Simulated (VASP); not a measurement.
A run of VASP 6.6.1 is set up as follows.

POSCAR

```
HfO2
1.0
    0.0000000000      2.5291823190      2.5291823190
    2.5291823190      0.0000000000      2.5291823190
    2.5291823190      2.5291823190      0.0000000000
Hf O
1 2
Direct
    0.0000000000      0.0000000000      0.0000000000
    0.2500000000      0.2500000000      0.2500000000
    0.7500000000      0.7500000000      0.7500000000
```

File INCAR.step1:

```
ALGO     = Normal         # electronic algorithm
EDIFF    = 1E-8           # SCF threshold, eV
ENCUT    = 500            # plane-wave cutoff, eV
ISMEAR   = 0              # smearing method
LASPH    = True           # aspherical terms in the spheres
LCHARG   = False          # write CHGCAR
LMIXTAU  = True         
LREAL    = False          # projectors in reciprocal space
LWAVE    = True           # write WAVECAR
METAGGA  = R2SCAN         # meta-GGA
NELM     = 100            # most SCF steps
PREC     = Accurate       # precision mode
SIGMA    = 0.01           # smearing width, eV
```

File INCAR.step2:

```
ALGO     = Exact          # electronic algorithm
EDIFF    = 1E-8           # SCF threshold, eV
ENCUT    = 500            # plane-wave cutoff, eV
ISMEAR   = 0              # smearing method
ISTART   = 1            
LASPH    = True           # aspherical terms in the spheres
LCHARG   = False          # write CHGCAR
LMIXTAU  = True         
LOPTICS  = True           # frequency-dependent dielectric function
LREAL    = False          # projectors in reciprocal space
LWAVE    = True           # write WAVECAR
METAGGA  = R2SCAN         # meta-GGA
NBANDS   = 42             # bands
NELM     = 1              # most SCF steps
PREC     = Accurate       # precision mode
SIGMA    = 0.01           # smearing width, eV
```

Contents of INCAR.step3:

```
ALGO     = EVGW0          # electronic algorithm
EDIFF    = 1E-8           # SCF threshold, eV
ENCUT    = 500            # plane-wave cutoff, eV
ENCUTGW  = 60             # cutoff of the response function
ISMEAR   = 0              # smearing method
ISTART   = 1            
LASPH    = True           # aspherical terms in the spheres
LCHARG   = False          # write CHGCAR
LMIXTAU  = True         
LREAL    = False          # projectors in reciprocal space
LWAVE    = False          # write WAVECAR
METAGGA  = R2SCAN         # meta-GGA
NBANDS   = 42             # bands
NBANDSGW = 20           
NELMGW   = 1            
NOMEGA   = 48             # frequency points
PREC     = Accurate       # precision mode
PRECFOCK = Fast         
SIGMA    = 0.01           # smearing width, eV
```

KPOINTS

```
k-points
0
Gamma
  4 4 4
```

Potentials or basis: VASP PAW PBE potentials, release 64 (Hf_sv_GW, O_GW).

Launch:

```bash
$ cat potpaw_PBE.64/Hf_sv_GW/POTCAR potpaw_PBE.64/O_GW/POTCAR > POTCAR
$ cp INCAR.step1 INCAR
$ mpirun -np 1 vasp_std > vasp.out
$ cp INCAR.step2 INCAR
$ mpirun -np 1 vasp_std > vasp.out
$ cp INCAR.step3 INCAR
$ mpirun -np 1 vasp_std > vasp.out
```

Estimate the quasiparticle gap.

5.43 eV.

Predict the least direct quasiparticle gap.

5.43 eV.

Estimate the band gap on the k mesh, mean-field level.

4.31 eV, direct.

Caveat: the k points lie up to 0.54 Å⁻¹ apart; screening cutoff and mesh are small and nothing is extrapolated, so the quasiparticle values aren't converged; spin-orbit coupling is left out, which moves the levels of the heavy elements. A k mesh can miss the band edges.

The VASP run behind this (3 atoms in its input) took 3.8 min on one MPI rank of Intel Xeon 8259CL. The host was shared, so the time is rough.

A closer look at the VASP input:

A setting needs another look in the VASP run above. The frequency grid, with NOMEGA = 48 and OMEGAMAX left to VASP, is too coarse. By default VASP stretches the grid to reach the deepest valence level, and Hf_sv_GW holds deep semicore states, so few points are left for the transitions near the gap.

So the calculation was run again with these lines in the INCAR, all else as before:

```
NOMEGA = 96
OMEGAMAX = 30
```

A third run, with NOMEGA = 192, tests whether that is enough.

|  | first run | second run | third run |
| --- | --- | --- | --- |
| quasiparticle gap (eV) | 5.43 | 5.33 | 5.33 |

The coarse grid made the gap 0.10 eV too wide. Refining further doesn't move it, so about 5.33 eV is the value to keep from these settings. The k mesh, the bands and the response cutoff are unchanged, so this says nothing about their convergence.

All runs used VASP 6.6.1, the later ones in a build with local bug fixes that don't change this comparison. The second took 107 s on one core of an Intel Xeon 6975P-C, on a shared host.
